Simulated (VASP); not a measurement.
# PbS (R-3m) in VASP: dielectric tensor with r2SCAN

Aim: the dielectric tensor of PbS with r2SCAN.

Program: VASP 6.6.1. These are calculated values, not measurements. Logs are shortened: lines on timing, memory, paths and dates and some standing lists are left out, and cuts for length are marked.

## Step 1: The cell of the first run

The structure is trigonal, space group R-3m (No. 166). Conventional cell: a = 4.267 Å, b = 4.267 Å, c = 10.239 Å, α = 90.00°, β = 90.00°, γ = 120.00°. Pb (site symmetry -3m) has 6 S at 3.00 Å within 3.9 Å. Within 3.9 Å of S (site symmetry -3m) lie 6 Pb at 3.00 Å.

## Step 2: Dielectric tensor, r2SCAN (epitaxial 111 strain +1.0%)

INCAR

```
SYSTEM = PbS
PREC = Accurate ; ENCUT = 520
EDIFF = 1E-8 ; ISMEAR = 0
SIGMA = 0.01 ; LREAL = .False.
LASPH = .True. ; NELM = 100
ALGO = Normal ; ISIF = 2
LWAVE = .False. ; LCHARG = .False.
METAGGA = R2SCAN ; LMIXTAU = .True.
LCALCEPS = .True.
```

KPOINTS

```
Automatic mesh
0
Gamma
  6 6 6
  0 0 0
```

POSCAR

```
PbS
1.0
   -0.0409198569      2.9761851461      2.9761851461
    2.9761851461     -0.0409198569      2.9761851461
    2.9761851461      2.9761851461     -0.0409198569
Pb S
1 1
Direct
    0.0000000000      0.0000000000      0.0000000000
    0.5000000000      0.5000000000      0.5000000000
```

Potentials or basis: VASP PAW PBE potentials, release 64 (Pb_d, S).

Launch:

```console
$ cat potpaw_PBE.64/Pb_d/POTCAR potpaw_PBE.64/S/POTCAR > POTCAR
$ mpirun -np 1 vasp_std > vasp.out
```

OUTCAR:

```text
SYSTEM = PbS
   PREC = Accurate
   ENCUT = 520
   EDIFF = 1E-8
   ISMEAR = 0
   LREAL = .False.
   LASPH = .True.
   NELM = 100
   ISIF = 2
   METAGGA = R2SCAN

 ion  position               nearest neighbor table
   1  0.000  0.000  0.000-   2 3.00   2 3.00   2 3.00   2 3.00   2 3.00   2 3.00
   2  0.500  0.500  0.500-   1 3.00   1 3.00   1 3.00   1 3.00   1 3.00   1 3.00

  LATTYP: Found a trigonal (rhomboedric) cell.
 ALAT       =     4.2091603061
 COS(alpha) =     0.4862049479

  Lattice vectors:

 A1 = (  -0.0409198569,   2.9761851461,   2.9761851461)
 A2 = (   2.9761851461,  -0.0409198569,   2.9761851461)
 A3 = (   2.9761851461,   2.9761851461,  -0.0409198569)

Analysis of symmetry for initial positions (statically):
=====================================================================
 Subroutine PRICEL returns:
 Original cell was already a primitive cell.

 Routine SETGRP: Setting up the symmetry group for a
 trigonal (rhombohedral) supercell.

 Subroutine GETGRP returns: Found 12 space group operations
 (whereof 12 operations were pure point group operations)
 out of a pool of 12 trial point group operations.

The static configuration has the point symmetry D_3d.

Analysis of symmetry for dynamics (positions and initial velocities):
=====================================================================
 Subroutine PRICEL returns:
 Original cell was already a primitive cell.

 Routine SETGRP: Setting up the symmetry group for a
 trigonal (rhombohedral) supercell.

 Subroutine GETGRP returns: Found 12 space group operations
 (whereof 12 operations were pure point group operations)
 out of a pool of 12 trial point group operations.

The dynamic configuration has the point symmetry D_3d.

 Subroutine INISYM returns: Found 12 space group operations
 (whereof 12 operations are pure point group operations),
 and found     1 'primitive' translations

----------------------------------------------------------------------------------------

                                     Primitive cell

  volume of cell :      53.8115

  direct lattice vectors                    reciprocal lattice vectors
    -0.040919857  2.976185146  2.976185146    -0.164574628  0.166868925  0.166868925
     2.976185146 -0.040919857  2.976185146     0.166868925 -0.164574628  0.166868925
     2.976185146  2.976185146 -0.040919857     0.166868925  0.166868925 -0.164574628

  length of vectors
     4.209160306  4.209160306  4.209160306     0.287706941  0.287706941  0.287706941

  position of ions in fractional coordinates (direct lattice)
     0.000000000  0.000000000  0.000000000
     0.500000000  0.500000000  0.500000000

  ion indices of the primitive-cell ions
   primitive index   ion index
                 1           1
                 2           2

----------------------------------------------------------------------------------------

 KPOINTS: Automatic mesh

Automatic generation of k-mesh.
 Grid dimensions read from file:
 generate k-points for:    6    6    6

 Generating k-lattice:

  Cartesian coordinates                     Fractional coordinates (reciprocal lattice)
    -0.027429105  0.027811487  0.027811487     0.166666667  0.000000000  0.000000000
     0.027811487 -0.027429105  0.027811487     0.000000000  0.166666667  0.000000000
     0.027811487  0.027811487 -0.027429105     0.000000000  0.000000000  0.166666667

  Length of vectors
     0.047951157  0.047951157  0.047951157

  Shift w.r.t. Gamma in fractional coordinates (k-lattice)
     0.000000000  0.000000000  0.000000000

 Subroutine IBZKPT returns following result:
 ===========================================

 Found     32 irreducible k-points:

 Following reciprocal coordinates:
[... 36 lines left out ...]
   ISTART =      0    job   : 0-new  1-cont  2-samecut
   ICHARG =      2    charge: 1-file 2-atom 10-const
   ISPIN  =      1    spin polarized calculation?
   LNONCOLLINEAR =      F non collinear calculations
   LSORBIT =      F    spin-orbit coupling
   LASPH  =      T    aspherical Exc in radial PAW
   ENCUT  =  520.0 eV  38.22 Ry    6.18 a.u.   7.83  7.83  7.83*2*pi/ulx,y,z
   NELM   =    100;   NELMIN=  2; NELMDL= -5     # of ELM steps
   EDIFF  = 0.1E-07   stopping-criterion for ELM
   LREAL  =      F    real-space projection
   EDIFFG = 0.1E-06   stopping-criterion for IOM
   NSW    =      0    number of steps for IOM
   IBRION =     -1    ionic relax: 0-MD 1-quasi-New 2-CG
   NFREE  =      0    steps in history (QN), initial steepest desc. (CG)
   ISIF   =      2    stress and relaxation
   ISYM   =      2    0-nonsym 1-usesym 2-fastsym
   POTIM  = 0.5000    time-step for ionic-motion
   TEBEG  =    0.0;   TEEND  =   0.0 temperature during run
   PSTRESS=    0.0 pullay stress
   NELECT =      20.0000    total number of electrons
   NUPDOWN=      -1.0000    fix difference up-down
   EMIN   =  10.00;   EMAX   =-10.00  energy-range for DOS
   EFERMI =   0.00;   METHOD = LEGACY
   ISMEAR =     0;   SIGMA  =   0.01  broadening in eV -4-tet -1-fermi 0-gaus
   EFERMI_NEDOS =   21; number of points for ismear=-14 and -15
   IALGO  =     38    algorithm
   IMIX   =      4    mixing-type and parameters
     AMIX     =   0.40;   BMIX     =  1.00
     AMIX_MAG =   1.60;   BMIX_MAG =  1.00
  volume/ion in A,a.u.               =      26.91       181.57
  Fermi-wavevector in a.u.,A,eV,Ry     =   1.177045  2.224293 18.849998  1.385436
  Thomas-Fermi vector in A             =   2.313399
   LORBIT       =      0    0 simple, 1 ext, 2 COOP (PROOUT), +10 PAW based schemes
   METAGGA = R2SCAN    functional components
   LHFCALC =     F    Hartree Fock is set to
   AEXX    =    0.0000 exact exchange contribution
   IVDW    =     0    specifies the selected vdW correction
   LEPSILON=     F    determine dielectric tensor
   LRPA    =     F    only Hartree local field effects (RPA)
   LRPA       =     F
 non-spin polarized calculation
 Gauss-broadening in eV      SIGMA  =   0.01
  energy-cutoff  :      520.00
  volume of cell :       53.81
 maximum number of plane-waves:      1458
   NGX = 15   NGY = 15   NGZ = 15

 Total electronic dipole moment: p[elc]=(     0.00001     0.00001     0.00000 ) |e| Angst

 number of electron      20.0000002 magnetization

 Free energy of the ion-electron system (eV)
  ---------------------------------------------------
  ext. energy  EPLUGINS =         0.00000000
  ---------------------------------------------------
  free energy    TOTEN  =       -65.61071967 eV

  energy without entropy =      -65.61071967  energy(sigma->0) =      -65.61071967

 E-fermi :   5.3464     XC(G=0): -10.0999

 val. band max:        5.2894494508   @ k =   0.5000   0.0000  -0.0000
 cond. band min:   10000.0000000000   @ k =   0.0000   0.0000   0.0000
 fundamental gap:   9994.7105505492
 Fermi energy:         5.3464174601

 k-point     1 :       0.0000    0.0000    0.0000
  band No.  band energies     occupation
      1     -12.1110      2.00000
      2     -12.1101      2.00000
      3     -12.1101      2.00000
      4     -12.0911      2.00000
      5     -12.0910      2.00000
      6      -8.6352      2.00000
      7      -0.8741      2.00000
      8       3.0740      2.00000
      9       3.0740      2.00000
     10       3.2214      2.00000
     11   10000.0000      0.00000
     12   10000.0000      0.00000
     13   10000.0000      0.00000
     14   10000.0000      0.00000
[... 377 lines left out ...]
      1     -12.2094      2.00000
      2     -12.1135      2.00000
      3     -12.0852      2.00000
      4     -12.0752      2.00000
      5     -12.0552      2.00000
      6      -7.0239      2.00000
      7      -2.5955      2.00000
      8       0.5412      2.00000
      9       1.3793      2.00000
     10       3.5010      2.00000
     11   10000.0000      0.00000
     12   10000.0000      0.00000
     13   10000.0000      0.00000
     14   10000.0000      0.00000

 [... further k-points ...]

------------------------ aborting loop because EDIFF is reached ----------------------------------------

            Ionic dipole moment: p[ion]=(   -17.73435   -17.73435   -17.73435 ) |e| Angst

 Total electronic dipole moment: p[elc]=(    -0.00024    -0.00024     0.03762 ) |e| Angst

 MACROSCOPIC STATIC DIELECTRIC TENSOR (including local field effects)
 ------------------------------------------------------
          13.650356    -0.083692    -0.083692
          -0.083692    13.650356    -0.083692
          -0.083692    -0.083692    13.650356
 ------------------------------------------------------

 PIEZOELECTRIC TENSOR (including local field effects) (e Angst)
          XX          YY          ZZ          XY          YZ          ZX
  --------------------------------------------------------------------------------
  x     0.00000     0.00000     0.00000     0.00000     0.00000     0.00000
  y     0.00000     0.00000     0.00000     0.00000     0.00000     0.00000
  z     0.00000     0.00000     0.00000     0.00000     0.00000     0.00000

 PIEZOELECTRIC TENSOR (including local field effects) (C/m^2)
          XX          YY          ZZ          XY          YZ          ZX
  --------------------------------------------------------------------------------
  x     0.00000     0.00000     0.00000     0.00000     0.00000     0.00000
  y     0.00000     0.00000     0.00000     0.00000     0.00000     0.00000
  z     0.00000     0.00000     0.00000     0.00000     0.00000     0.00000

 BORN EFFECTIVE CHARGES (including local field effects) (in |e|, cummulative output)
 ---------------------------------------------------------------------------------
 ion    1
    1     4.33891    -0.08585    -0.08585
    2    -0.08585     4.33891    -0.08585
    3    -0.08585    -0.08585     4.33891
 ion    2
    1    -4.33891     0.08585     0.08585
    2     0.08585    -4.33891     0.08585
    3     0.08585     0.08585    -4.33891

  FORCE on cell =-STRESS in cart. coord.  units (eV):
  Direction    XX          YY          ZZ          XY          YZ          ZX
  --------------------------------------------------------------------------------------
  -------------------------------------------------------------------------------------
  Total       -0.1925040     -0.1925040     -0.1925040      0.0930110      0.0930110      0.0930110
  in kB       -5.7315934     -5.7315934     -5.7315934      2.7693006      2.7693006      2.7693006
  external PRESSURE =      -5.7315934 kB  Pullay stress =       0.0000000 kB

 VOLUME and BASIS-vectors are now :
 -----------------------------------------------------------------------------
  energy-cutoff  :      520.00
  volume of cell :       53.81
      direct lattice vectors                 reciprocal lattice vectors
    -0.040919857  2.976185146  2.976185146    -0.164574628  0.166868925  0.166868925
     2.976185146 -0.040919857  2.976185146     0.166868925 -0.164574628  0.166868925
     2.976185146  2.976185146 -0.040919857     0.166868925  0.166868925 -0.164574628

 POSITION                                       TOTAL-FORCE (eV/Angst)
 -----------------------------------------------------------------------------------
      0.00000      0.00000      0.00000         0.000000      0.000000     -0.000000
      2.95573      2.95573      2.95573        -0.000000     -0.000000      0.000000
 -----------------------------------------------------------------------------------
    total drift:                                0.000000     -0.000000     -0.000000

  FREE ENERGIE OF THE ION-ELECTRON SYSTEM (eV)
  ---------------------------------------------------
  free  energy   TOTEN  =       -65.6107196714 eV

  energy  without entropy=      -65.6107196714  energy(sigma->0) =      -65.61071967
```

It took 46 min on 1 thread of Intel Xeon Platinum 8259CL at 2.50GHz (Skylake/Cascade Lake), shared host; peak memory 0.37 GiB.

What came out:

| Item | Value |
| --- | --- |
| Band gap on the k mesh | 0.60 eV (least direct gap 0.71 eV) |
| Electronic dielectric tensor (diagonal) | 13.65 |
| Born charges (mean of the diagonal) | Pb +4.34; S -4.34 e |

Levels at points of the mesh, in eV from the valence-band top:
| k point | band 7 | band 8 | band 9 | band 10 | band 11 | band 12 | band 13 | band 14 |
| --- | --- | --- | --- | --- | --- | --- | --- | --- |
| (0.00, 0.00, 0.00) | -6.16 | -2.22 | -2.22 | -2.07 | 5.45 | 5.48 | 5.48 | 7.13 |
| (0.50, 0.00, 0.00) | -8.95 | -1.80 | -1.74 | 0.00 | 0.74 | 2.26 | 2.34 | 9.12 |
| (0.50, 0.50, 0.00) | -7.31 | -5.11 | -3.46 | -3.33 | 4.29 | 5.80 | 5.98 | 6.05 |
| (0.50, 0.50, 0.50) | -8.85 | -1.84 | -1.84 | -0.11 | 0.60 | 2.14 | 2.14 | 9.15 |

Electronic dielectric tensor:
```
13.65 -0.08 -0.08
-0.08 13.65 -0.08
-0.08 -0.08 13.65
```

Born effective charge tensors (e):
atom 1, Pb
```
 4.34 -0.09 -0.09
-0.09  4.34 -0.09
-0.09 -0.09  4.34
```
atom 2, S
```
-4.34  0.09  0.09
 0.09 -4.34  0.09
 0.09  0.09 -4.34
```

Dipole moments of the cell (e·Å, modulo the quantum; the electronic one includes what the last applied field induces): ionic -17.734, -17.734, -17.734; electronic 0.000, 0.000, 0.038

Caveat: the cell differs from its parent crystal (epitaxial 111 strain +1.0%); the gap is small at this level, so the dielectric constant is sensitive to it; the PAW data sets were made with another functional, which shifts forces and pressure a little; spin-orbit coupling is left out, which moves the levels of the heavy elements. A k mesh can miss the band edges.

Where the log of VASP gives a gap of about 10000 eV, its empty bands hold a placeholder energy. The results here don't use that gap.

A second look at the settings:

The output of the VASP run above holds a warning:

```
One or more components of EFIELD_PEAD are too large for comfort. In
all probability, you are too near to the onset of Zener tunneling.
Possible SOLUTIONS:
) Choose a smaller electric field.
) Use a less dense grid of k-points.
```

The finite field is too strong for this gap and k mesh. Near the onset of Zener tunnelling the polarised state is no longer stable, and the response needn't be linear. A weaker field also needs a tight EDIFF, as the signal shrinks with it.

The run was repeated with this line in the INCAR, and nothing else changed:

```
EFIELD_PEAD = 0.002 0.002 0.002
```

The warning no longer appears.

|  | first run | second run |
| --- | --- | --- |
| electronic dielectric constant, mean of the diagonal | 13.65 | 13.52 |
| largest Born charge in size, mean of the diagonal (e) | 4.34 | 4.40 |

With the change the largest Born charge rises by 0.06 e. The weaker field's signal is nearer the noise of the electronic convergence, so the difference is a guide to the uncertainty rather than a correction.

Both runs used VASP 6.6.1, the later one in a build with local bug fixes that don't change this comparison. The second took 20 min on one core of an Intel Xeon 6975P-C, on a shared host.
